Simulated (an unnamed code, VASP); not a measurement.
## Two plane-wave programs on Sb3Se

Contents of INCAR:

```
SYSTEM = Sb3Se
PREC = Accurate ; ENCUT = 600
EDIFF = 1E-7 ; ISMEAR = 0
SIGMA = 0.1 ; LREAL = .FALSE.
LASPH = .TRUE. ; NELM = 60
ALGO = Normal ; ISIF = 3
LWAVE = .FALSE. ; LCHARG = .FALSE.
GGA = PE ; IBRION = 2
NSW = 90 ; EDIFFG = -0.04
```

KPOINTS

```
regular mesh
0
G
  6 6 2
  0 0 0
```

POSCAR

```
Sb3Se
1.0
    2.0861822500     -2.6462479000      0.0000000000
    2.0861822500      2.6462479000      0.0000000000
    0.0000000000      0.0000000000     11.2187477600
Sb Se
3 1
Direct
    0.5000000000      0.5000000000      0.7518992400
    0.0000000000      0.0000000000      0.5000000000
    0.5000000000      0.5000000000      0.2481007600
    0.0000000000      0.0000000000      0.0000000000
```

Input for the unnamed code:

```yaml
crystal:
  lattice:
    - [2.08618225, -2.6462479, 0.0]
    - [2.08618225, 2.6462479, 0.0]
    - [0.0, 0.0, 11.21874776]
  atoms:
    - { symbol: Sb, position: [0.5, 0.5, 0.75189924] }
    - { symbol: Sb, position: [0.0, 0.0, 0.5] }
    - { symbol: Sb, position: [0.5, 0.5, 0.24810076] }
    - { symbol: Se, position: [0.0, 0.0, 0.0] }
basis:
  ecutwfc: 420
kpoints:
  mp_grid: { grid: [6, 6, 2] }
hamiltonian:
  xc: pbe
scf:
  occupations: { method: gaussian, width: 0.1 }
  lower_state_search: "off"
output:
  forces: true
  stress: true
  eigenvalues: true
relax:
  adjacent_minimum: "off"
  f_tol: 0.04
  max_steps: 70
  cell: { stress_tol: 0.4 }
```

Change from the starting cell: species swapped into the Nb3Au type (Cmmm, No. 65).

Alike in both runs: task relaxation of cell and atoms; functional PBE; k mesh 6 × 6 × 2; occupations gaussian, width 0.1 eV; no spin polarisation.

|  | VASP | unnamed code |
| --- | --- | --- |
| version | VASP 6.6.1 | unnamed code |
| potentials or method | VASP PAW PBE potentials, release 64 (Sb, Se), cutoff 600 eV | scalar-relativistic, plane waves, PAW |
| valence electrons in the cell | 21 | 61 |

```tsv
	VASP	unnamed code	unnamed code less VASP
gap on the k mesh at the Fermi level, each at its own relaxed structure (eV)	none	none	-
relaxed volume (Å³/atom)	25.99	26.22	+0.231
relaxed cell length with the largest relative difference (Å)	9.891	10.218	+0.3265
```

A gap of «none» marks a metal or a gap that the smearing closes. VASP's potentials hold 21 valence electrons a cell and the unnamed code's 61, so a difference there can come from the potentials and not from the codes.

Spin-orbit coupling is off throughout. Noted on VASP's run: the volume moved by over 15 %; too few bands were computed for a metal, which may touch its energy and stress.

Time and hardware:

|  | unnamed code | VASP |
| --- | --- | --- |
| wall time | 109 s | not given |
| run on | 1 thread | 1 core |
| processor | Arm Neoverse V1 | Intel Xeon 8259CL |
| launch command | `dft run input.yaml --threads 1 --pin off --max-ram 2560MiB --backend cpu --events-out ev --progress --plain --runs-dir out` | `mpirun -np 1 vasp_std > vasp.out` |

Each run was timed once on a host shared with other jobs, which can slow it. The unnamed code's time covers its whole relaxation, of 14 steps. The unnamed code was a development build.

A closer look at the VASP input:

There is a warning in the output of the VASP run above:

```
Your highest band is occupied at some k-points! Unless you are
performing a calculation for an insulator or semiconductor, without
unoccupied bands, you have included TOO FEW BANDS!! Please increase
the parameter NBANDS in file INCAR to ensure that the highest band
is unoccupied at all k-points. It is always recommended to include
a few unoccupied bands to accelerate the convergence of
molecular-dynamics runs (even for insulators or semiconductors),
since the presence of unoccupied bands improves wavefunction
prediction and helps to suppress 'band-crossings'.
```

With 14 bands the highest one wasn't always empty. A run without an empty band can't tell whether further states should be occupied, and if they should, its results are off.

The run was repeated with this line in the INCAR, all else as before:

```
NBANDS = 20
```

The warning no longer appears.

|  | first run | second run |
| --- | --- | --- |
| relaxed volume per atom (Å³) | 25.99 | 25.95 |
| relaxed length of the third cell vector (Å) | 9.891 | 9.878 |

Here the values hardly move, which could only be known by checking.

Both runs used VASP 6.6.1, the later one in a build with local bug fixes.
